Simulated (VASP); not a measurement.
# MgTe (P6_3mc) in VASP: a series of runs

Runs on MgTe. Level: r2SCAN. Tasks: dielectric tensor.

Everything below comes from runs of VASP 6.6.1. Logs are shortened: lines on timing, memory, paths and dates and some standing lists are left out, and cuts for length are marked.

## (1) The cell of the first run

The structure is hexagonal, space group P6_3mc (No. 186). The conventional cell has a = 4.761 Å, b = 4.761 Å, c = 7.209 Å, α = 90.00°, β = 90.00°, γ = 120.00°. Mg (site symmetry 3m) has 4 Te at 2.82 to 2.86 Å within 3.7 Å. Within 3.7 Å of Te (site symmetry 3m) lie 4 Mg at 2.82 to 2.86 Å.

## (2) Dielectric tensor, r2SCAN (epitaxial xy strain +4.0%)

The input, INCAR:

```
SYSTEM = MgTe
PREC = Accurate
ENCUT = 580
EDIFF = 1E-8
ISMEAR = 0
SIGMA = 0.01
LREAL = .FALSE.
LASPH = .TRUE.
NELM = 120
ALGO = Normal
ISIF = 2
LWAVE = .FALSE.
LCHARG = .FALSE.
METAGGA = R2SCAN
LMIXTAU = .TRUE.
LCALCEPS = .TRUE.
GGA_COMPAT = .FALSE.
```

The input, KPOINTS:

```
Automatic mesh
0
G
  6 6 4
  0 0 0
```

The input, POSCAR:

```
MgTe
1.0
    4.7607410717      0.0000000000      0.0000000000
   -2.3803705359      4.1229227089      0.0000000000
    0.0000000000      0.0000000000      7.2087140759
Mg Te
2 2
Direct
    0.3333333333      0.6666666667     -0.0077827897
    0.6666666667      0.3333333333      0.4922172103
    0.3333333333      0.6666666667      0.3827827897
    0.6666666667      0.3333333333      0.8827827897
```

Potentials or basis: VASP PAW PBE potentials, release 64 (Mg, Te).

Launch:

```bash
> cat potpaw_PBE.64/Mg/POTCAR potpaw_PBE.64/Te/POTCAR > POTCAR
> mpirun -np 1 vasp_std > vasp.out
```

OUTCAR:

```text
SYSTEM = MgTe
   PREC = Accurate
   ENCUT = 580
   EDIFF = 1E-8
   ISMEAR = 0
   LREAL = .FALSE.
   LASPH = .TRUE.
   NELM = 120
   ISIF = 2
   METAGGA = R2SCAN

 ion  position               nearest neighbor table
   1  0.333  0.667  0.992-   3 2.82   4 2.86   4 2.86   4 2.86
   2  0.667  0.333  0.492-   4 2.82   3 2.86   3 2.86   3 2.86
   3  0.333  0.667  0.383-   1 2.82   2 2.86   2 2.86   2 2.86
   4  0.667  0.333  0.883-   2 2.82   1 2.86   1 2.86   1 2.86

  LATTYP: Found a hexagonal cell.
 ALAT       =     4.7607410717
 C/A-ratio  =     1.5141999885

  Lattice vectors:

 A1 = (   4.7607410717,   0.0000000000,   0.0000000000)
 A2 = (  -2.3803705359,   4.1229227089,   0.0000000000)
 A3 = (   0.0000000000,   0.0000000000,   7.2087140759)

Analysis of symmetry for initial positions (statically):
=====================================================================
 Subroutine PRICEL returns:
 Original cell was already a primitive cell.

 Routine SETGRP: Setting up the symmetry group for a
 hexagonal supercell.

 Subroutine GETGRP returns: Found 12 space group operations
 (whereof  6 operations were pure point group operations)
 out of a pool of 24 trial point group operations.

The static configuration has the point symmetry C_3v.
 The point group associated with its full space group is C_6v.

Analysis of symmetry for dynamics (positions and initial velocities):
=====================================================================
 Subroutine PRICEL returns:
 Original cell was already a primitive cell.

 Routine SETGRP: Setting up the symmetry group for a
 hexagonal supercell.

 Subroutine GETGRP returns: Found 12 space group operations
 (whereof  6 operations were pure point group operations)
 out of a pool of 24 trial point group operations.

The dynamic configuration has the point symmetry C_3v.
 The point group associated with its full space group is C_6v.

 Subroutine INISYM returns: Found 12 space group operations
 (whereof  6 operations are pure point group operations),
 and found     1 'primitive' translations

----------------------------------------------------------------------------------------

                                     Primitive cell

  volume of cell :     141.4938
[... 152 lines left out ...]
      5       0.6375      2.00000
      6       1.2262      2.00000
      7       1.2262      2.00000
      8       1.5828      2.00000
      9   10000.0000      0.00000
     10   10000.0000      0.00000
     11   10000.0000      0.00000
     12   10000.0000      0.00000
[... 331 lines left out ...]
 k-point    24 :      -0.5000    0.5000    0.0000
  band No.  band energies     occupation
      1      -8.5118      2.00000
      2      -8.2752      2.00000
      3      -1.5577      2.00000
      4      -1.0411      2.00000
      5      -0.4966      2.00000
      6      -0.0186      2.00000
      7       0.4691      2.00000
      8       0.9011      2.00000
      9   10000.0000      0.00000
     10   10000.0000      0.00000
     11   10000.0000      0.00000
     12   10000.0000      0.00000

 [... further k-points ...]

------------------------ aborting loop because EDIFF is reached ----------------------------------------

            Ionic dipole moment: p[ion]=(     0.00000     0.00000    18.47062 ) |e| Angst

 Total electronic dipole moment: p[elc]=(    -0.00000     0.00000    -0.62219 ) |e| Angst

 MACROSCOPIC STATIC DIELECTRIC TENSOR (including local field effects)
 ------------------------------------------------------
           4.911744    -0.000000     0.000000
          -0.000000     4.911744     0.000000
           0.000000    -0.000000     4.987855
 ------------------------------------------------------

 PIEZOELECTRIC TENSOR (including local field effects) (e Angst)
          XX          YY          ZZ          XY          YZ          ZX
  --------------------------------------------------------------------------------
  x     0.00000     0.00000     0.00000     0.00000    -0.00000     1.62135
  y    -0.00000    -0.00000    -0.00000    -0.00000     1.62134    -0.00000
  z     1.90007     1.90007    -3.12500    -0.00000     0.00000     0.00000

 PIEZOELECTRIC TENSOR (including local field effects) (C/m^2)
          XX          YY          ZZ          XY          YZ          ZX
  --------------------------------------------------------------------------------
  x     0.00000     0.00000     0.00000     0.00000    -0.00000     0.18359
  y    -0.00000    -0.00000    -0.00000    -0.00000     0.18359    -0.00000
  z     0.21515     0.21515    -0.35385    -0.00000     0.00000     0.00000

 BORN EFFECTIVE CHARGES (including local field effects) (in |e|, cummulative output)
 ---------------------------------------------------------------------------------
 ion    1
    1     1.97572    -0.00000     0.00000
    2    -0.00000     1.97572    -0.00000
    3     0.00000     0.00000     1.98756
 ion    2
    1     1.97572    -0.00000     0.00000
    2    -0.00000     1.97572     0.00000
    3     0.00000     0.00000     1.98756
 ion    3
    1    -1.97572     0.00000     0.00000
    2     0.00000    -1.97572    -0.00000
    3    -0.00000     0.00000    -1.98756
 ion    4
    1    -1.97572     0.00000    -0.00000
    2     0.00000    -1.97572     0.00000
    3     0.00000     0.00000    -1.98756

  FORCE on cell =-STRESS in cart. coord.  units (eV):
  Direction    XX          YY          ZZ          XY          YZ          ZX
  --------------------------------------------------------------------------------------
  -------------------------------------------------------------------------------------
  Total       -2.2103464     -2.2103464     -0.0658591      0.0000000      0.0000000      0.0000000
  in kB      -25.0284167    -25.0284167     -0.7457426      0.0000000      0.0000000      0.0000000
  external PRESSURE =     -16.9341920 kB  Pullay stress =       0.0000000 kB

 VOLUME and BASIS-vectors are now :
 -----------------------------------------------------------------------------
  energy-cutoff  :      580.00
  volume of cell :      141.49
      direct lattice vectors                 reciprocal lattice vectors
     4.760741072  0.000000000  0.000000000     0.210051331  0.121273193  0.000000000
    -2.380370536  4.122922709  0.000000000     0.000000000  0.242546385  0.000000000
     0.000000000  0.000000000  7.208714076     0.000000000  0.000000000  0.138720996

 POSITION                                       TOTAL-FORCE (eV/Angst)
 -----------------------------------------------------------------------------------
     -0.00000      2.74862      7.15261         0.000000      0.000000      0.005745
      2.38037      1.37431      3.54825        -0.000000     -0.000000      0.005745
     -0.00000      2.74862      2.75937         0.000000      0.000000     -0.005745
      2.38037      1.37431      6.36373        -0.000000     -0.000000     -0.005745
 -----------------------------------------------------------------------------------
    total drift:                                0.000000      0.000000     -0.003827

  FREE ENERGIE OF THE ION-ELECTRON SYSTEM (eV)
  ---------------------------------------------------
  free  energy   TOTEN  =       -63.2657938017 eV

  energy  without entropy=      -63.2657938017  energy(sigma->0) =      -63.26579380
```

stdout:

```text
POSCAR found type information on POSCAR MgTe
 POSCAR found :  2 types and       4 ions
 scaLAPACK will be used
 -----------------------------------------------------------------------------
|                                                                             |
[... 111 lines left out ...]
|     One or more components of EFIELD_PEAD are too large for comfort. In     |
|     all probability, you are too near to the onset of Zener tunneling.      |
|                                                                             |
|                                                                             |
|     Possible SOLUTIONS:                                                     |
|      ) Choose a smaller electric field.                                     |
|      ) Use a less dense grid of k-point
```

Run time: 40 min. Hardware: 1 thread of Intel Xeon 6975P-C (Granite Rapids), shared host; peak memory 0.84 GiB.

Results:

```yaml
Band_gap_on_the_k_mesh: 2.66 eV
Electronic_dielectric_tensor_diagonal: 4.91, 4.91, 4.99
Born_charges_mean_of_the_diagonal: Mg +1.98; Te -1.98 e
```

Electronic dielectric tensor:
```
4.91 0.00 0.00
0.00 4.91 0.00
0.00 0.00 4.99
```

Born effective charge tensors (e):
atom 1, Mg
```
1.98 0.00 0.00
0.00 1.98 0.00
0.00 0.00 1.99
```
atom 2, Mg
```
1.98 0.00 0.00
0.00 1.98 0.00
0.00 0.00 1.99
```
atom 3, Te
```
-1.98  0.00  0.00
 0.00 -1.98  0.00
 0.00  0.00 -1.99
```
atom 4, Te
```
-1.98  0.00  0.00
 0.00 -1.98  0.00
 0.00  0.00 -1.99
```

Dipole moments of the cell (e·Å, modulo the quantum; the electronic one includes what the last applied field induces): ionic 0.000, 0.000, 18.471; electronic 0.000, 0.000, -0.622

Caveat: the cell differs from its parent crystal (epitaxial xy strain +4.0%); the structure was generated, so it needn't be the stable form of MgTe; the PAW data sets were made with another functional, which shifts forces and pressure a little; spin-orbit coupling is left out, which moves the levels of the heavy elements.

## (3) Dielectric tensor, r2SCAN (epitaxial xy strain +3.0%)

The input, INCAR:

```
SYSTEM = MgTe
PREC = Accurate ; ENCUT = 580
EDIFF = 1E-8 ; ISMEAR = 0
SIGMA = 0.01 ; LREAL = .FALSE.
LASPH = .TRUE. ; NELM = 120
ALGO = Normal ; ISIF = 2
LWAVE = .FALSE. ; LCHARG = .FALSE.
METAGGA = R2SCAN ; LMIXTAU = .TRUE.
LCALCEPS = .TRUE. ; GGA_COMPAT = .FALSE.
```

KPOINTS is that of step 2.

The input, POSCAR:

```
MgTe
1.0
    4.7149647152      0.0000000000      0.0000000000
   -2.3574823576      4.0832792213      0.0000000000
    0.0000000000      0.0000000000      7.2755047511
Mg Te
2 2
Direct
    0.3333333333      0.6666666667     -0.0058966169
    0.6666666667      0.3333333333      0.4941033831
    0.3333333333      0.6666666667      0.3808966169
    0.6666666667      0.3333333333      0.8808966169
```

Potentials or basis: VASP PAW PBE potentials, release 64 (Mg, Te).

Launch:

```bash
> cat potpaw_PBE.64/Mg/POTCAR potpaw_PBE.64/Te/POTCAR > POTCAR
> mpirun -np 1 vasp_std > vasp.out
```

OUTCAR:

```text
SYSTEM = MgTe
   PREC = Accurate
   ENCUT = 580
   EDIFF = 1E-8
   ISMEAR = 0
   LREAL = .FALSE.
   LASPH = .TRUE.
   NELM = 120
   ISIF = 2
   METAGGA = R2SCAN

 ion  position               nearest neighbor table
   1  0.333  0.667  0.994-   3 2.81   4 2.84   4 2.84   4 2.84
   2  0.667  0.333  0.494-   4 2.81   3 2.84   3 2.84   3 2.84
   3  0.333  0.667  0.381-   1 2.81   2 2.84   2 2.84   2 2.84
   4  0.667  0.333  0.881-   2 2.81   1 2.84   1 2.84   1 2.84

  LATTYP: Found a hexagonal cell.
 ALAT       =     4.7149647152
 C/A-ratio  =     1.5430666379

  Lattice vectors:

 A1 = (   4.7149647152,   0.0000000000,   0.0000000000)
 A2 = (  -2.3574823576,   4.0832792213,   0.0000000000)
 A3 = (   0.0000000000,   0.0000000000,   7.2755047511)

Analysis of symmetry for initial positions (statically):
=====================================================================
 Subroutine PRICEL returns:
 Original cell was already a primitive cell.

 Routine SETGRP: Setting up the symmetry group for a
 hexagonal supercell.

[... 566 lines left out ...]
  z     0.21569     0.21569    -0.37309    -0.00000     0.00000     0.00000

 BORN EFFECTIVE CHARGES (including local field effects) (in |e|, cummulative output)
 ---------------------------------------------------------------------------------
 ion    1
    1     1.95383     0.00000     0.00000
    2     0.00000     1.95383    -0.00000
    3     0.00000    -0.00000     1.97665
 ion    2
    1     1.95383     0.00000     0.00000
    2     0.00000     1.95383     0.00000
    3     0.00000     0.00000     1.97665
 ion    3
    1    -1.95383     0.00000     0.00000
    2     0.00000    -1.95383     0.00000
    3     0.00000     0.00000    -1.97665
 ion    4
    1    -1.95383     0.00000     0.00000
    2     0.00000    -1.95383    -0.00000
    3     0.00000     0.00000    -1.97665

  FORCE on cell =-STRESS in cart. coord.  units (eV):
  Direction    XX          YY          ZZ          XY          YZ          ZX
  --------------------------------------------------------------------------------------
  -------------------------------------------------------------------------------------
  Total       -1.7203346     -1.7203346     -0.0945129      0.0000000      0.0000000      0.0000000
  in kB      -19.6776324    -19.6776324     -1.0810634      0.0000000      0.0000000      0.0000000
  external PRESSURE =     -13.4787761 kB  Pullay stress =       0.0000000 kB

 VOLUME and BASIS-vectors are now :
 -----------------------------------------------------------------------------
  energy-cutoff  :      580.00
  volume of cell :      140.07
      direct lattice vectors                 reciprocal lattice vectors
     4.714964715  0.000000000  0.000000000     0.212090665  0.122450602  0.000000000
    -2.357482358  4.083279221  0.000000000     0.000000000  0.244901205  0.000000000
     0.000000000  0.000000000  7.275504751     0.000000000  0.000000000  0.137447508

 POSITION                                       TOTAL-FORCE (eV/Angst)
 -----------------------------------------------------------------------------------
     -0.00000      2.72219      7.23260        -0.000000      0.000000      0.003863
      2.35748      1.36109      3.59485        -0.000000     -0.000000      0.003863
     -0.00000      2.72219      2.77122         0.000000     -0.000000     -0.003863
      2.35748      1.36109      6.40897        -0.000000     -0.000000     -0.003863
 -----------------------------------------------------------------------------------
    total drift:                               -0.000000      0.000000     -0.005920

  FREE ENERGIE OF THE ION-ELECTRON SYSTEM (eV)
  ---------------------------------------------------
  free  energy   TOTEN  =       -63.3047153894 eV

  energy  without entropy=      -63.3047153894  energy(sigma->0) =      -63.30471539
```

OSZICAR:

```text
N       E                     dE             d eps       ncg     rms          rms(c)
DAV:   1     0.134216334606E+02    0.13422E+02   -0.58708E+03   504   0.114E+03
DAV:   2    -0.602411592981E+02   -0.73663E+02   -0.67928E+02   748   0.143E+02
[... 13 lines left out ...]
DMP:  10    -0.633047151743E+02   -0.21840E-06   -0.18168E-06   468   0.393E-06   0.118E-06
DMP:  11    -0.633047152691E+02   -0.94861E-07   -0.10334E-06   468   0.230E-06   0.545E-07
DMP:  12    -0.633047153269E+02   -0.57783E-07   -0.59955E-07   468   0.122E-06   0.545E-07
DMP:  13    -0.633047153626E+02   -0.35737E-07   -0.29893E-07   468   0.581E-07   0.321E-07
DMP:  14    -0.633047153810E+02   -0.18391E-07   -0.13891E-07   468   0.286E-07   0.117E-07
DMP:  15    -0.633047153894E+02   -0.83808E-08   -0.66528E-08   468   0.148E-07   0.347E-08
   1 F= -.63304715E+02 E0= -.63304715E+02  d E =-.177816E-24
```

Run time: 51 min. Hardware: 1 thread of Intel Xeon 6975P-C (Granite Rapids), shared host; peak memory 0.85 GiB.

Results:

```yaml
Band_gap_on_the_k_mesh: 2.78 eV
Electronic_dielectric_tensor_diagonal: 4.90, 4.90, 4.98
Born_charges_mean_of_the_diagonal: Mg +1.96; Te -1.96 e
```

Electronic dielectric tensor:
```
4.90 0.00 0.00
0.00 4.90 0.00
0.00 0.00 4.98
```

Born effective charge tensors (e):
atom 1, Mg
```
1.95 0.00 0.00
0.00 1.95 0.00
0.00 0.00 1.98
```
atom 2, Mg
```
1.95 0.00 0.00
0.00 1.95 0.00
0.00 0.00 1.98
```
atom 3, Te
```
-1.95  0.00  0.00
 0.00 -1.95  0.00
 0.00  0.00 -1.98
```
atom 4, Te
```
-1.95  0.00  0.00
 0.00 -1.95  0.00
 0.00  0.00 -1.98
```

Dipole moments of the cell (e·Å, modulo the quantum; the electronic one includes what the last applied field induces): ionic 0.000, 0.000, 18.532; electronic 0.000, 0.000, -0.480

Caveat: the cell differs from its parent crystal (epitaxial xy strain +3.0%); the structure was generated, so it needn't be the stable form of MgTe; the PAW data sets were made with another functional, which shifts forces and pressure a little; spin-orbit coupling is left out, which moves the levels of the heavy elements.

[end of part 1 of 2]

Refining the calculation:

There is a warning in the output of some of the VASP runs behind these results:

```
One or more components of EFIELD_PEAD are too large for comfort. In
all probability, you are too near to the onset of Zener tunneling.
Possible SOLUTIONS:
) Choose a smaller electric field.
) Use a less dense grid of k-points.
```

The finite field is too strong for this gap and k mesh. Near the onset of Zener tunnelling the polarised state is no longer stable, and the response needn't be linear. A weaker field also needs a tight EDIFF, as the signal shrinks with it.

Each run in the table below was done again with the change shown and all else as before. The warning no longer appears. No other runs are compared here.

| run | change | quantity | first run | second run |
| --- | --- | --- | --- | --- |
| MgTe, r2SCAN, 6×6×4 mesh, input cell of 35.37 Å³ per atom | EFIELD_PEAD default → 0.002 0.002 0.002 | largest Born charge in size, mean of the diagonal (e) | 1.98 | 2.01 |
| MgTe, r2SCAN, 6×6×4 mesh, input cell of 35.02 Å³ per atom | EFIELD_PEAD default → 0.002 0.002 0.002 | largest Born charge in size, mean of the diagonal (e) | 1.96 | 1.99 |

The weaker fields' signals are nearer the noise of the electronic convergence, so the differences are a guide to the uncertainty rather than corrections.

All runs used VASP 6.6.1, the later ones in a build with local bug fixes that don't change this comparison. The second runs took 30 min to 55 min each on one core of an Intel Xeon, on a shared host.
